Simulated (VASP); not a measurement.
# Eu3Si (Pm-3m) in VASP: a series of runs

The runs below take Eu3Si through single point, with PBE.

All numbers are computed with VASP 6.6.1; they aren't measurements. Logs are shortened: lines on timing, memory, paths and dates and some standing lists are left out, and cuts for length are marked.

## (1) The cell of the first run

It takes space group Pm-3m (No. 221, cubic). Conventional cell: a = 4.870 Å, b = 4.870 Å, c = 4.870 Å, α = 90.00°, β = 90.00°, γ = 90.00°. Eu (site symmetry 4/mmm) has 8 Eu at 3.44 Å and 4 Si at 3.44 Å within 4.5 Å. Si (site symmetry m-3m) has 12 Eu at 3.44 Å within 4.5 Å.

## (2) Single point, PBE, collinear spin, ferromagnetic start (28.87 Å³/atom)

The input, INCAR:

```
SYSTEM = Eu3Si
  PREC = Accurate
  ENCUT = 520
  EDIFF = 1E-6
  ISMEAR = 0
  SIGMA = 0.05
  LREAL = .FALSE.
  LASPH = .TRUE.
  NELM = 150
  ALGO = Normal
  ISIF = 2
  LWAVE = .FALSE.
  LCHARG = .FALSE.
  ISPIN = 2
  MAGMOM = 7.69 7.69 7.69 0
  LORBIT = 11
  LMAXMIX = 6
  GGA = PE
  NBANDS = 40
```

The input, KPOINTS:

```
Automatic mesh
0
G
  8 8 8
  0 0 0
```

The input, POSCAR:

```
Eu3Si
1.0
    4.8699483457      0.0000000000      0.0000000000
    0.0000000000      4.8699483457      0.0000000000
    0.0000000000      0.0000000000      4.8699483457
Eu Si
3 1
Direct
    0.0000000000      0.5000000000      0.5000000000
    0.5000000000      0.5000000000      0.0000000000
    0.5000000000      0.0000000000      0.5000000000
    0.0000000000      0.0000000000      0.0000000000
```

Potentials or basis: VASP PAW PBE potentials, release 64 (Eu, Si).

Run with:

```
$ cat potpaw_PBE.64/Eu/POTCAR potpaw_PBE.64/Si/POTCAR > POTCAR
$ mpirun -np 1 vasp_std > vasp.out
```

OUTCAR:

```text
SYSTEM = Eu3Si
   PREC = Accurate
   ENCUT = 520
   EDIFF = 1E-6
   ISMEAR = 0
   LREAL = .FALSE.
   LASPH = .TRUE.
   NELM = 150
   ISIF = 2
   ISPIN = 2
   LORBIT = 11
   GGA = PE

 ion  position               nearest neighbor table
   1  0.000  0.500  0.500-   2 3.44   3 3.44   2 3.44   3 3.44   2 3.44   3 3.44   2 3.44   3 3.44

   2  0.500  0.500  0.000-   1 3.44   3 3.44   1 3.44   3 3.44   3 3.44   3 3.44   1 3.44   1 3.44

   3  0.500  0.000  0.500-   1 3.44   2 3.44   2 3.44   1 3.44   2 3.44   2 3.44   1 3.44   1 3.44

   4  0.000  0.000  0.000-

  LATTYP: Found a simple cubic cell.
 ALAT       =     4.8699483457

  Lattice vectors:

 A1 = (   4.8699483457,   0.0000000000,   0.0000000000)
 A2 = (   0.0000000000,   4.8699483457,   0.0000000000)
 A3 = (   0.0000000000,   0.0000000000,   4.8699483457)

Analysis of symmetry for initial positions (statically):
=====================================================================
 Subroutine PRICEL returns:
 Original cell was already a primitive cell.

 Routine SETGRP: Setting up the symmetry group for a
 simple cubic supercell.

 Subroutine GETGRP returns: Found 48 space group operations
 (whereof 48 operations were pure point group operations)
 out of a pool of 48 trial point group operations.

The static configuration has the point symmetry O_h .

Analysis of symmetry for dynamics (positions and initial velocities):
=====================================================================
 Subroutine PRICEL returns:
 Original cell was already a primitive cell.

 Routine SETGRP: Setting up the symmetry group for a
 simple cubic supercell.

 Subroutine GETGRP returns: Found 48 space group operations
 (whereof 48 operations were pure point group operations)
 out of a pool of 48 trial point group operations.

The dynamic configuration has the point symmetry O_h .

Analysis of structural, dynamic, and magnetic symmetry:
=====================================================================
 Subroutine PRICEL returns:
 Original cell was already a primitive cell.

 Routine SETGRP: Setting up the symmetry group for a
 simple cubic supercell.

 Subroutine GETGRP returns: Found 48 space group operations
 (whereof 48 operations were pure point group operations)
 out of a pool of 48 trial point group operations.

The overall configuration has the point symmetry O_h .

 Subroutine INISYM returns: Found 48 space group operations
 (whereof 48 operations are pure point group operations),
 and found     1 'primitive' translations

----------------------------------------------------------------------------------------

                                     Primitive cell

  volume of cell :     115.4976

  direct lattice vectors                    reciprocal lattice vectors
     4.869948346  0.000000000  0.000000000     0.205340987  0.000000000  0.000000000
     0.000000000  4.869948346  0.000000000     0.000000000  0.205340987  0.000000000
     0.000000000  0.000000000  4.869948346     0.000000000  0.000000000  0.205340987

  length of vectors
     4.869948346  4.869948346  4.869948346     0.205340987  0.205340987  0.205340987

  position of ions in fractional coordinates (direct lattice)
     0.000000000  0.500000000  0.500000000
     0.500000000  0.500000000  0.000000000
     0.500000000  0.000000000  0.500000000
     0.000000000  0.000000000  0.000000000

  ion indices of the primitive-cell ions
   primitive index   ion index
                 1           1
                 2           2
                 3           3
                 4           4

----------------------------------------------------------------------------------------

 KPOINTS: Automatic mesh

Automatic generation of k-mesh.
 Grid dimensions read from file:
 generate k-points for:    8    8    8

 Generating k-lattice:

  Cartesian coordinates                     Fractional coordinates (reciprocal lattice)
     0.025667623  0.000000000  0.000000000     0.125000000  0.000000000  0.000000000
     0.000000000  0.025667623  0.000000000     0.000000000  0.125000000  0.000000000
     0.000000000  0.000000000  0.025667623     0.000000000  0.000000000  0.125000000

  Length of vectors
     0.025667623  0.025667623  0.025667623

  Shift w.r.t. Gamma in fractional coordinates (k-lattice)
     0.000000000  0.000000000  0.000000000

 Subroutine IBZKPT returns following result:
 ===========================================

 Found     35 irreducible k-points:

 Following reciprocal coordinates:
            Coordinates               Weight
  0.000000  0.000000  0.000000      1.000000
  0.125000  0.000000  0.000000      6.000000
  0.250000  0.000000  0.000000      6.000000
  0.375000  0.000000  0.000000      6.000000
  0.500000  0.000000  0.000000      3.000000
  0.125000  0.125000  0.000000     12.000000
[... 16 lines left out ...]
  0.375000  0.375000  0.125000     24.000000
  0.500000  0.375000  0.125000     24.000000
 [... further k-points ...]
   k-points           NKPTS =     35   k-points in BZ     NKDIM =     35   number of bands    NBANDS=     40
   number of dos      NEDOS =    301   number of ions     NIONS =      4
   total plane-waves  NPLWV =  46656
   dimension x,y,z NGX =    36 NGY =   36 NGZ =   36
   dimension x,y,z NGXF=    72 NGYF=   72 NGZF=   72
   ions per type =               3   1
   NGX,Y,Z   is equivalent  to a cutoff of  12.29, 12.29, 12.29 a.u.
   NGXF,Y,Z  is equivalent  to a cutoff of  24.58, 24.58, 24.58 a.u.
 SYSTEM =  Eu3Si
   PREC   = accura    normal or accurate (medium, high low for compatibility)
   ISTART =      0    job   : 0-new  1-cont  2-samecut
   ICHARG =      2    charge: 1-file 2-atom 10-const
   ISPIN  =      2    spin polarized calculation?
   LNONCOLLINEAR =      F non collinear calculations
   LSORBIT =      F    spin-orbit coupling
   LASPH  =      T    aspherical Exc in radial PAW
   ENCUT  =  520.0 eV  38.22 Ry    6.18 a.u.   9.05  9.05  9.05*2*pi/ulx,y,z
   NELM   =    150;   NELMIN=  2; NELMDL= -5     # of ELM steps
   EDIFF  = 0.1E-05   stopping-criterion for ELM
   LREAL  =      F    real-space projection
   EDIFFG = 0.1E-04   stopping-criterion for IOM
   NSW    =      0    number of steps for IOM
   IBRION =     -1    ionic relax: 0-MD 1-quasi-New 2-CG
   NFREE  =      0    steps in history (QN), initial steepest desc. (CG)
   ISIF   =      2    stress and relaxation
   ISYM   =      2    0-nonsym 1-usesym 2-fastsym
   POTIM  = 0.5000    time-step for ionic-motion
   TEBEG  =    0.0;   TEEND  =   0.0 temperature during run
   PSTRESS=    0.0 pullay stress
   NELECT =      55.0000    total number of electrons
   NUPDOWN=      -1.0000    fix difference up-down
   EMIN   =  10.00;   EMAX   =-10.00  energy-range for DOS
   EFERMI =   0.00;   METHOD = LEGACY
   ISMEAR =     0;   SIGMA  =   0.05  broadening in eV -4-tet -1-fermi 0-gaus
   EFERMI_NEDOS =   21; number of points for ismear=-14 and -15
   IALGO  =     38    algorithm
   IMIX   =      4    mixing-type and parameters
     AMIX     =   0.40;   BMIX     =  1.00
     AMIX_MAG =   1.60;   BMIX_MAG =  1.00
  volume/ion in A,a.u.               =      28.87       194.85
  Fermi-wavevector in a.u.,A,eV,Ry     =   1.278414  2.415851 22.236563  1.634341
  Thomas-Fermi vector in A             =   2.410958
   LORBIT       =     11    0 simple, 1 ext, 2 COOP (PROOUT), +10 PAW based schemes
   GGA     = PE    functional components
   LHFCALC =     F    Hartree Fock is set to
   AEXX    =    0.0000 exact exchange contribution
   IVDW    =     0    specifies the selected vdW correction
   LEPSILON=     F    determine dielectric tensor
   LRPA    =     F    only Hartree local field effects (RPA)
 spin polarized calculation
 Gauss-broadening in eV      SIGMA  =   0.05
  energy-cutoff  :      520.00
  volume of cell :      115.50
 maximum number of plane-waves:      3136
   NGX = 19   NGY = 19   NGZ = 19

 number of electron      55.0000008 magnetization      21.6609608

 Free energy of the ion-electron system (eV)
  ---------------------------------------------------
  ext. energy  EPLUGINS =         0.00000000
  ---------------------------------------------------
  free energy    TOTEN  =       -40.75498477 eV

  energy without entropy =      -40.75199950  energy(sigma->0) =      -40.75349213

 E-fermi :   3.5857     XC(G=0):  -9.9633

 val. band max:        3.5751776817   @ k =   0.2500   0.1250   0.1250
 cond. band min:       3.6105156423   @ k =   0.2500   0.2500   0.0000
 fundamental gap:      0.0353379606
 Fermi energy:         3.5857394032

 spin component 1

 k-point     1 :       0.0000    0.0000    0.0000
  band No.  band energies     occupation
      1     -37.9323      1.00000
      2     -37.7743      1.00000
      3     -37.7743      1.00000
      4     -17.1299      1.00000
      5     -17.1299      1.00000
      6     -17.1299      1.00000
[... 31 lines left out ...]
     38       3.2870      1.00000
     39       3.2870      1.00000
[... 964 lines left out ...]
     38       3.3333      1.00000
     39       3.9492      0.00000

 [... further k-points ...]

 spin component 2

 k-point     1 :       0.0000    0.0000    0.0000
  band No.  band energies     occupation
      1     -34.8236      1.00000
      2     -34.6336      1.00000
      3     -34.6336      1.00000
      4     -14.8856      1.00000
      5     -14.8856      1.00000
      6     -14.8856      1.00000
[... 31 lines left out ...]
     38       8.0932      0.00000
     39       8.1856      0.00000
[... 964 lines left out ...]
     38       8.0886      0.00000
     39       8.0995      0.00000

 [... further k-points ...]

 [bands above 39 left out]

------------------------ aborting loop because EDIFF is reached ----------------------------------------

  FORCE on cell =-STRESS in cart. coord.  units (eV):
  Direction    XX          YY          ZZ          XY          YZ          ZX
  --------------------------------------------------------------------------------------
  -------------------------------------------------------------------------------------
  Total       -0.6258548     -0.6258548     -0.6258548     -0.0000000      0.0000000     -0.0000000
  in kB       -8.6818263     -8.6818263     -8.6818263     -0.0000000      0.0000000     -0.0000000
  external PRESSURE =      -8.6818263 kB  Pullay stress =       0.0000000 kB

 VOLUME and BASIS-vectors are now :
 -----------------------------------------------------------------------------
  energy-cutoff  :      520.00
  volume of cell :      115.50
      direct lattice vectors                 reciprocal lattice vectors
     4.869948346  0.000000000  0.000000000     0.205340987  0.000000000  0.000000000
     0.000000000  4.869948346  0.000000000     0.000000000  0.205340987  0.000000000
     0.000000000  0.000000000  4.869948346     0.000000000  0.000000000  0.205340987

 POSITION                                       TOTAL-FORCE (eV/Angst)
 -----------------------------------------------------------------------------------
      0.00000      2.43497      2.43497         0.000000      0.000000      0.000000
      2.43497      2.43497      0.00000         0.000000      0.000000      0.000000
      2.43497      0.00000      2.43497         0.000000      0.000000      0.000000
      0.00000      0.00000      0.00000         0.000000      0.000000      0.000000
 -----------------------------------------------------------------------------------
    total drift:                                0.000000      0.000000      0.000000

  FREE ENERGIE OF THE ION-ELECTRON SYSTEM (eV)
  ---------------------------------------------------
  free  energy   TOTEN  =       -40.7549847710 eV

  energy  without entropy=      -40.7519994973  energy(sigma->0) =      -40.75349213

 total charge

# of ion       s       p       d       f       tot
--------------------------------------------------
    1        2.072   5.708   0.444   6.582  14.805
    2        2.072   5.708   0.444   6.582  14.805
    3        2.072   5.708   0.444   6.582  14.805
    4        0.762   0.801   0.000   0.000   1.563
--------------------------------------------------
tot          6.978  17.924   1.332  19.745  45.978

 magnetization (x)

# of ion       s       p       d       f       tot
--------------------------------------------------
    1        0.009  -0.095   0.204   6.565   6.684
    2        0.009  -0.095   0.204   6.565   6.684
    3        0.009  -0.095   0.204   6.565   6.684
    4       -0.019  -0.091   0.000   0.000  -0.110
--------------------------------------------------
tot          0.008  -0.376   0.613  19.696  19.941
```

It took 7.5 min on 1 thread of AMD EPYC 9R14 (Zen 4), shared host; peak memory 0.38 GiB.

Results:

* Free energy: -40.7550 eV
* Pressure: -0.9 GPa
* Net moment: 21.66 μB per cell
* Site moments: Eu +6.68; Si -0.11 μB
* Valence electrons inside the program's atomic spheres: Eu 14.80; Si 1.56

Caveat: the highest band isn't always empty, so the run may have too few bands; spin-orbit coupling is left out, which moves the levels of the heavy elements; semilocal functionals describe open f shells poorly, which spoils levels, moments and volumes.

## (3) Single point, PBE, collinear spin, ferromagnetic start

This run uses another cell than the first one, of 28.31 Å³/atom.

The input, INCAR:

```
SYSTEM = Eu3Si
ALGO     = Normal         ! electronic algorithm
EDIFF    = 1E-6           ! SCF threshold, eV
ENCUT    = 520            ! plane-wave cutoff, eV
GGA      = PE             ! functional
ISIF     = 2              ! what is computed and relaxed
ISMEAR   = 0              ! smearing method
ISPIN    = 2              ! spin polarisation
LASPH    = .TRUE.         ! aspherical terms in the spheres
LCHARG   = .FALSE.        ! write CHGCAR
LMAXMIX  = 6              ! l up to which the mixer works
LORBIT   = 11             ! projections on sites
LREAL    = .FALSE.        ! projectors in reciprocal space
LWAVE    = .FALSE.        ! write WAVECAR
MAGMOM   = 7 7 7 0        ! initial moments
NBANDS   = 40             ! bands
NELM     = 150            ! most SCF steps
PREC     = Accurate       ! precision mode
SIGMA    = 0.05           ! smearing width, eV
```

The input, KPOINTS:

```
k-points
0
G
  8 8 8
  0 0 0
```

The input, POSCAR:

```
Eu3Si
1.0
    4.8379082843      0.0000000000      0.0000000000
    0.0000000000      4.8379082843      0.0000000000
    0.0000000000      0.0000000000      4.8379082843
Eu Si
3 1
Direct
    0.0000000000      0.5000000000      0.5000000000
    0.5000000000      0.5000000000      0.0000000000
    0.5000000000      0.0000000000      0.5000000000
    0.0000000000      0.0000000000      0.0000000000
```

Potentials or basis: VASP PAW PBE potentials, release 64 (Eu, Si).

Run with:

```
$ cat potpaw_PBE.64/Eu/POTCAR potpaw_PBE.64/Si/POTCAR > POTCAR
$ mpirun -np 1 vasp_std > vasp.out
```

Wall time 8.9 min (1 thread of Intel Xeon Platinum 8375C at 2.90GHz (Ice Lake), shared host); peak memory 0.41 GiB.

The run converged. Its results:

```
Free energy                                           : -40.7613 eV
Pressure                                              : -0.2 GPa
Net moment                                            : 21.66 μB per cell
Site moments                                          : Eu +6.68; Si -0.11 μB
Valence electrons inside the program's atomic spheres : Eu 14.81; Si 1.57
```

Levels at points of the mesh, in eV from the Fermi level:
Spin up:
```csv
k point,band 36,band 37,band 38,band 39,band 40
"(0.00, 0.00, 0.00)",-0.32,-0.32,-0.30,-0.30,-0.30
"(0.50, 0.00, 0.00)",-0.33,-0.24,-0.24,0.21,0.80
"(0.50, 0.50, 0.00)",-0.31,-0.28,-0.19,0.61,0.62
"(0.50, 0.50, 0.50)",-0.31,-0.28,-0.14,-0.14,-0.14
```
Spin down:
| k point | band 14 | band 15 | band 16 | band 17 | band 18 | band 19 | band 20 | band 21 |
| --- | --- | --- | --- | --- | --- | --- | --- | --- |
| (0.00, 0.00, 0.00) | -2.18 | -0.16 | -0.16 | 0.09 | 0.09 | 0.09 | 0.53 | 0.53 |
| (0.50, 0.00, 0.00) | -2.90 | -0.88 | -0.88 | -0.60 | 1.16 | 1.46 | 2.50 | 2.55 |
| (0.50, 0.50, 0.00) | -1.90 | -1.90 | -1.41 | 0.73 | 1.42 | 1.42 | 2.05 | 2.54 |
| (0.50, 0.50, 0.50) | -0.63 | -0.63 | -0.63 | -0.33 | -0.33 | -0.33 | 2.86 | 3.21 |

Caveat: the highest band isn't always empty, so the run may have too few bands; spin-orbit coupling is left out, which moves the levels of the heavy elements; semilocal functionals describe open f shells poorly, which spoils levels, moments and volumes. The state reached can hang on the start; a lower one may exist.

Checking the settings:

The output of the VASP runs behind these results holds a warning:

```
Your highest band is occupied at some k-points! Unless you are
performing a calculation for an insulator or semiconductor, without
unoccupied bands, you have included TOO FEW BANDS!! Please increase
the parameter NBANDS in file INCAR to ensure that the highest band
is unoccupied at all k-points. It is always recommended to include
a few unoccupied bands to accelerate the convergence of
molecular-dynamics runs (even for insulators or semiconductors),
since the presence of unoccupied bands improves wavefunction
prediction and helps to suppress 'band-crossings'.
```

With so few bands the highest one wasn't always empty. A run without an empty band can't tell whether further states should be occupied, and if they should, its results are off.

The runs in the next table were repeated with the change shown and all else as before. The warning no longer appears.

| run | change | quantity | first run | second run |
| --- | --- | --- | --- | --- |
| Eu3Si, PBE, 8×8×8 mesh, input cell of 28.87 Å³ per atom | NBANDS 40 → 56 | pressure (GPa) | -0.87 | -0.86 |
| Eu3Si, PBE, 8×8×8 mesh, input cell of 28.31 Å³ per atom | NBANDS 40 → 56 | size of the cell's net moment (μB) | 21.66 | 21.66 |

The values in the table hardly move, which could only be known by checking.

All runs used VASP 6.6.1, the later ones in a build with local bug fixes. The second runs took 6.6 min to 9.6 min each on one core of an Intel Xeon, on a shared host.
